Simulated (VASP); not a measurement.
# Pt (P6_3/mmc) in VASP: notebook

The runs below take Pt through single point, relaxation of cell and atoms, with PBEsol.

All numbers are computed with VASP 6.6.1; they aren't measurements. Logs are shortened: lines on timing, memory, paths and dates and some standing lists are left out, and cuts for length are marked.

## 1. The cell of the first run

It takes space group P6_3/mmc (No. 194, hexagonal). Conventional cell: a = 2.740 Å, b = 2.740 Å, c = 9.246 Å, α = 90.00°, β = 90.00°, γ = 120.00°. Within 3.6 Å of Pt (site symmetry -3m) lie 12 Pt at 2.74 to 2.80 Å. Pt (site symmetry -6m2) has 12 Pt at 2.74 to 2.80 Å within 3.6 Å.

This isn't the form of Pt at room conditions, which is fcc.

## 2. Single point, PBEsol

Input file INCAR:

```
ALGO     = Normal         # electronic algorithm
EDIFF    = 1E-6           # SCF threshold, eV
ENCUT    = 520            # plane-wave cutoff, eV
GGA      = PS             # functional
ISIF     = 2              # what is computed and relaxed
ISMEAR   = 0              # smearing method
LASPH    = True           # aspherical terms in the spheres
LCHARG   = False          # write CHGCAR
LREAL    = False          # projectors in reciprocal space
LWAVE    = False          # write WAVECAR
NBANDS   = 28             # bands
NELM     = 100            # most SCF steps
PREC     = Accurate       # precision mode
SIGMA    = 0.1            # smearing width, eV
```

Input file KPOINTS:

```
k-points
0
Gamma
  6 6 2
```

Input file POSCAR:

```
Pt
1.0
    2.7395053003      0.0000000000      0.0000000000
   -1.3697526502      2.3724811839      0.0000000000
    0.0000000000      0.0000000000      9.2463984083
Pt
4
Direct
    0.0000000000      0.0000000000      0.0000000000
    0.0000000000      0.0000000000      0.5000000000
    0.3333333333      0.6666666667      0.7500000000
    0.6666666667      0.3333333333      0.2500000000
```

Potentials or basis: VASP PAW PBE potentials, release 64 (Pt).

Started as:

```bash
$ cat potpaw_PBE.64/Pt/POTCAR > POTCAR
$ mpirun -np 1 vasp_std > vasp.out
```

OUTCAR:

```text
EDIFF = 1E-6
   ENCUT = 520
   GGA = PS
   ISIF = 2
   ISMEAR = 0
   LASPH = True
   LREAL = False
   NELM = 100
   PREC = Accurate

 ion  position               nearest neighbor table
   1  0.000  0.000  0.000-   3 2.80   4 2.80   4 2.80   3 2.80   4 2.80   3 2.80
   2  0.000  0.000  0.500-   3 2.80   4 2.80   4 2.80   3 2.80   4 2.80   3 2.80
   3  0.333  0.667  0.750-   1 2.80   2 2.80   1 2.80   2 2.80   1 2.80   2 2.80
   4  0.667  0.333  0.250-   1 2.80   2 2.80   1 2.80   2 2.80   1 2.80   2 2.80

  LATTYP: Found a hexagonal cell.
 ALAT       =     2.7395053003
 C/A-ratio  =     3.3752073439

  Lattice vectors:

 A1 = (   2.7395053003,   0.0000000000,   0.0000000000)
 A2 = (  -1.3697526502,   2.3724811839,   0.0000000000)
 A3 = (   0.0000000000,   0.0000000000,   9.2463984083)

Analysis of symmetry for initial positions (statically):
=====================================================================
 Subroutine PRICEL returns:
 Original cell was already a primitive cell.

 Routine SETGRP: Setting up the symmetry group for a
 hexagonal supercell.

 Subroutine GETGRP returns: Found 24 space group operations
 (whereof 12 operations were pure point group operations)
 out of a pool of 24 trial point group operations.

The static configuration has the point symmetry D_3d.
 The point group associated with its full space group is D_6h.

Analysis of symmetry for dynamics (positions and initial velocities):
=====================================================================
 Subroutine PRICEL returns:
 Original cell was already a primitive cell.

 Routine SETGRP: Setting up the symmetry group for a
 hexagonal supercell.

 Subroutine GETGRP returns: Found 24 space group operations
 (whereof 12 operations were pure point group operations)
 out of a pool of 24 trial point group operations.

The dynamic configuration has the point symmetry D_3d.
 The point group associated with its full space group is D_6h.

 Subroutine INISYM returns: Found 24 space group operations
 (whereof 12 operations are pure point group operations),
 and found     1 'primitive' translations

----------------------------------------------------------------------------------------

                                     Primitive cell

  volume of cell :      60.0963

  direct lattice vectors                    reciprocal lattice vectors
     2.739505300  0.000000000  0.000000000     0.365029409  0.210749827  0.000000000
    -1.369752650  2.372481184  0.000000000     0.000000000  0.421499655  0.000000000
     0.000000000  0.000000000  9.246398408     0.000000000  0.000000000  0.108150218

  length of vectors
     2.739505300  2.739505300  9.246398408     0.421499655  0.421499655  0.108150218

  position of ions in fractional coordinates (direct lattice)
     0.000000000  0.000000000  0.000000000
     0.000000000  0.000000000  0.500000000
     0.333333333  0.666666667  0.750000000
     0.666666667  0.333333333  0.250000000

  ion indices of the primitive-cell ions
   primitive index   ion index
                 1           1
                 2           2
                 3           3
                 4           4

----------------------------------------------------------------------------------------

 KPOINTS: k-points

Automatic generation of k-mesh.
 Grid dimensions read from file:
 generate k-points for:    6    6    2

 Generating k-lattice:

  Cartesian coordinates                     Fractional coordinates (reciprocal lattice)
     0.060838235  0.035124971  0.000000000     0.166666667 -0.000000000  0.000000000
     0.000000000  0.070249942  0.000000000     0.000000000  0.166666667  0.000000000
     0.000000000  0.000000000  0.054075109     0.000000000  0.000000000  0.500000000

  Length of vectors
     0.070249942  0.070249942  0.054075109

  Shift w.r.t. Gamma in fractional coordinates (k-lattice)
     0.000000000  0.000000000  0.000000000

 Subroutine IBZKPT returns following result:
 ===========================================

 Found     14 irreducible k-points:

 Following reciprocal coordinates:
            Coordinates               Weight
  0.000000  0.000000  0.000000      1.000000
  0.166667  0.000000  0.000000      6.000000
  0.333333  0.000000  0.000000      6.000000
  0.500000  0.000000  0.000000      3.000000
  0.166667  0.166667  0.000000      6.000000
  0.333333  0.166667  0.000000     12.000000
  0.333333  0.333333  0.000000      2.000000
  0.000000  0.000000  0.500000      1.000000
  0.166667  0.000000  0.500000      6.000000
  0.333333  0.000000  0.500000      6.000000
  0.500000  0.000000  0.500000      3.000000
  0.166667  0.166667  0.500000      6.000000
  0.333333  0.166667  0.500000     12.000000
  0.333333  0.333333  0.500000      2.000000
   k-points           NKPTS =     14   k-points in BZ     NKDIM =     14   number of bands    NBANDS=     28
   number of dos      NEDOS =    301   number of ions     NIONS =      4
   total plane-waves  NPLWV =  28000
   dimension x,y,z NGX =    20 NGY =   20 NGZ =   70
   dimension x,y,z NGXF=    40 NGYF=   40 NGZF=  140
   ions per type =               4
   NGX,Y,Z   is equivalent  to a cutoff of  12.14, 12.14, 12.59 a.u.
   NGXF,Y,Z  is equivalent  to a cutoff of  24.27, 24.27, 25.17 a.u.
 SYSTEM =  unknown system
   PREC   = accura    normal or accurate (medium, high low for compatibility)
   ISTART =      0    job   : 0-new  1-cont  2-samecut
   ICHARG =      2    charge: 1-file 2-atom 10-const
   ISPIN  =      1    spin polarized calculation?
   LNONCOLLINEAR =      F non collinear calculations
   LSORBIT =      F    spin-orbit coupling
   LASPH  =      T    aspherical Exc in radial PAW
   ENCUT  =  520.0 eV  38.22 Ry    6.18 a.u.   5.09  5.09 17.19*2*pi/ulx,y,z
   NELM   =    100;   NELMIN=  2; NELMDL= -5     # of ELM steps
   EDIFF  = 0.1E-05   stopping-criterion for ELM
   LREAL  =      F    real-space projection
   EDIFFG = 0.1E-04   stopping-criterion for IOM
   NSW    =      0    number of steps for IOM
   IBRION =     -1    ionic relax: 0-MD 1-quasi-New 2-CG
   NFREE  =      0    steps in history (QN), initial steepest desc. (CG)
   ISIF   =      2    stress and relaxation
   ISYM   =      2    0-nonsym 1-usesym 2-fastsym
   POTIM  = 0.5000    time-step for ionic-motion
   TEBEG  =    0.0;   TEEND  =   0.0 temperature during run
   PSTRESS=    0.0 pullay stress
   NELECT =      40.0000    total number of electrons
   NUPDOWN=      -1.0000    fix difference up-down
   EMIN   =  10.00;   EMAX   =-10.00  energy-range for DOS
   EFERMI =   0.00;   METHOD = LEGACY
   ISMEAR =     0;   SIGMA  =   0.10  broadening in eV -4-tet -1-fermi 0-gaus
   EFERMI_NEDOS =   21; number of points for ismear=-14 and -15
   IALGO  =     38    algorithm
   IMIX   =      4    mixing-type and parameters
     AMIX     =   0.40;   BMIX     =  1.00
     AMIX_MAG =   1.60;   BMIX_MAG =  1.00
  volume/ion in A,a.u.               =      15.02       101.39
  Fermi-wavevector in a.u.,A,eV,Ry     =   1.429373  2.701124 27.798171  2.043108
  Thomas-Fermi vector in A             =   2.549334
   LORBIT       =      0    0 simple, 1 ext, 2 COOP (PROOUT), +10 PAW based schemes
   GGA     = PS    functional components
   LHFCALC =     F    Hartree Fock is set to
   AEXX    =    0.0000 exact exchange contribution
   IVDW    =     0    specifies the selected vdW correction
   LEPSILON=     F    determine dielectric tensor
   LRPA    =     F    only Hartree local field effects (RPA)
 non-spin polarized calculation
 Gauss-broadening in eV      SIGMA  =   0.10
  energy-cutoff  :      520.00
  volume of cell :       60.10
 maximum number of plane-waves:      1630
   NGX = 11   NGY = 11   NGZ = 35

 number of electron      40.0000007 magnetization

 Free energy of the ion-electron system (eV)
  ---------------------------------------------------
  ext. energy  EPLUGINS =         0.00000000
  ---------------------------------------------------
  free energy    TOTEN  =       -27.95721682 eV

  energy without entropy =      -27.93173599  energy(sigma->0) =      -27.94447641

 E-fermi :  11.2167     XC(G=0): -13.6489

 val. band max:       11.1838826004   @ k =   0.5000   0.0000   0.0000
 cond. band min:      11.2196205119   @ k =   0.5000   0.0000   0.0000
 fundamental gap:      0.0357379115
 Fermi energy:        11.2167075633

 k-point     1 :       0.0000    0.0000    0.0000
  band No.  band energies     occupation
      1       0.8299      2.00000
      2       2.7546      2.00000
      3       2.7634      2.00000
      4       3.6560      2.00000
      5       6.8654      2.00000
      6       6.8985      2.00000
[... 20 lines left out ...]
     27      24.0805      0.00000
     28      25.6950      0.00000

 k-point     2 :       0.1667    0.0000    0.0000
  band No.  band energies     occupation
      1       1.8086      2.00000
      2       3.6355      2.00000
      3       3.6426      2.00000
      4       4.4821      2.00000
      5       6.2106      2.00000
      6       6.4667      2.00000
[... 20 lines left out ...]
     27      24.3473      0.00000
     28      26.5556      0.00000

 k-point     3 :       0.3333    0.0000    0.0000
  band No.  band energies     occupation
      1       3.6793      2.00000
      2       4.2668      2.00000
      3       4.3988      2.00000
      4       4.8600      2.00000
      5       5.6069      2.00000
      6       5.6717      2.00000
[... 20 lines left out ...]
     27      21.8741      0.00000
     28      22.4004      0.00000

 k-point     4 :       0.5000    0.0000    0.0000
  band No.  band energies     occupation
      1       3.8385      2.00000
      2       3.9737      2.00000
      3       4.2837      2.00000
      4       4.7138      2.00000
      5       5.1430      2.00000
      6       5.6980      2.00000
[... 20 lines left out ...]
     27      19.0491      0.00000
     28      20.8069      0.00000

 k-point     5 :       0.1667    0.1667    0.0000
  band No.  band energies     occupation
      1       3.4621      2.00000
      2       4.6576      2.00000
      3       4.6615      2.00000
      4       5.5497      2.00000
      5       5.8812      2.00000
      6       6.0176      2.00000
[... 20 lines left out ...]
     27      23.1659      0.00000
     28      23.8911      0.00000

 k-point     6 :       0.3333    0.1667    0.0000
  band No.  band energies     occupation
      1       4.4920      2.00000
      2       4.5904      2.00000
      3       5.0948      2.00000
      4       5.4979      2.00000
      5       5.7845      2.00000
      6       5.8084      2.00000
[... 153 lines left out ...]
      5       4.9020      2.00000
      6       4.9020      2.00000
[... 20 lines left out ...]
     27      19.1195      0.00000
     28      19.1195      0.00000

 k-point    12 :       0.1667    0.1667    0.5000
  band No.  band energies     occupation
      1       3.7846      2.00000
      2       3.7846      2.00000
      3       5.6023      2.00000
      4       5.6023      2.00000
      5       5.7608      2.00000
      6       5.7608      2.00000
[... 20 lines left out ...]
     27      23.9585      0.00000
     28      23.9585      0.00000

 k-point    13 :       0.3333    0.1667    0.5000
  band No.  band energies     occupation
      1       4.7903      2.00000
      2       4.7903      2.00000
      3       4.9975      2.00000
      4       4.9975      2.00000
      5       5.3871      2.00000
      6       5.3871      2.00000
[... 20 lines left out ...]
     27      20.6019      0.00000
     28      20.6019      0.00000

 k-point    14 :       0.3333    0.3333    0.5000
  band No.  band energies     occupation
      1       5.3058      2.00000
      2       5.3058      2.00000
      3       5.7113      2.00000
      4       5.7113      2.00000
      5       6.0928      2.00000
      6       6.0928      2.00000
[... 20 lines left out ...]
     27      20.6709      0.00000
     28      20.6709      0.00000

------------------------ aborting loop because EDIFF is reached ----------------------------------------

  FORCE on cell =-STRESS in cart. coord.  units (eV):
  Direction    XX          YY          ZZ          XY          YZ          ZX
  --------------------------------------------------------------------------------------
  -------------------------------------------------------------------------------------
  Total       -0.0813709     -0.0813709     -0.2109505      0.0000000      0.0000000      0.0000000
  in kB       -2.1693635     -2.1693635     -5.6239772      0.0000000      0.0000000      0.0000000
  external PRESSURE =      -3.3209014 kB  Pullay stress =       0.0000000 kB

 VOLUME and BASIS-vectors are now :
 -----------------------------------------------------------------------------
  energy-cutoff  :      520.00
  volume of cell :       60.10
      direct lattice vectors                 reciprocal lattice vectors
     2.739505300  0.000000000  0.000000000     0.365029409  0.210749827  0.000000000
    -1.369752650  2.372481184  0.000000000     0.000000000  0.421499655  0.000000000
     0.000000000  0.000000000  9.246398408     0.000000000  0.000000000  0.108150218

 POSITION                                       TOTAL-FORCE (eV/Angst)
 -----------------------------------------------------------------------------------
      0.00000      0.00000      0.00000        -0.000000      0.000000     -0.000000
      0.00000      0.00000      4.62320        -0.000000      0.000000     -0.000000
     -0.00000      1.58165      6.93480        -0.000000      0.000000      0.000000
      1.36975      0.79083      2.31160         0.000000     -0.000000     -0.000000
 -----------------------------------------------------------------------------------
    total drift:                                0.000000     -0.000000      0.000000

  FREE ENERGIE OF THE ION-ELECTRON SYSTEM (eV)
  ---------------------------------------------------
  free  energy   TOTEN  =       -27.9572168193 eV

  energy  without entropy=      -27.9317359912  energy(sigma->0) =      -27.94447641
```

Wall time 26 s (1 thread of Intel Xeon Platinum 8488C (Sapphire Rapids), shared host); peak memory 0.17 GiB.

What came out:

```
Free energy            : -27.9572 eV
Pressure               : -0.3 GPa
Band gap on the k mesh : zero (bands 20 and 21 overlap by 1.34 eV)
```

Caveat: the k points lie up to 0.44 Å⁻¹ apart, too coarse for converged energies and pressures of a metal; the PAW data sets were made with another functional, which shifts forces and pressure a little; spin-orbit coupling is left out, which moves the levels of the heavy elements.

(Part 1 of 2 ends here.)

The gap in the log of VASP goes by the Fermi energy; the results here count the filled bands.
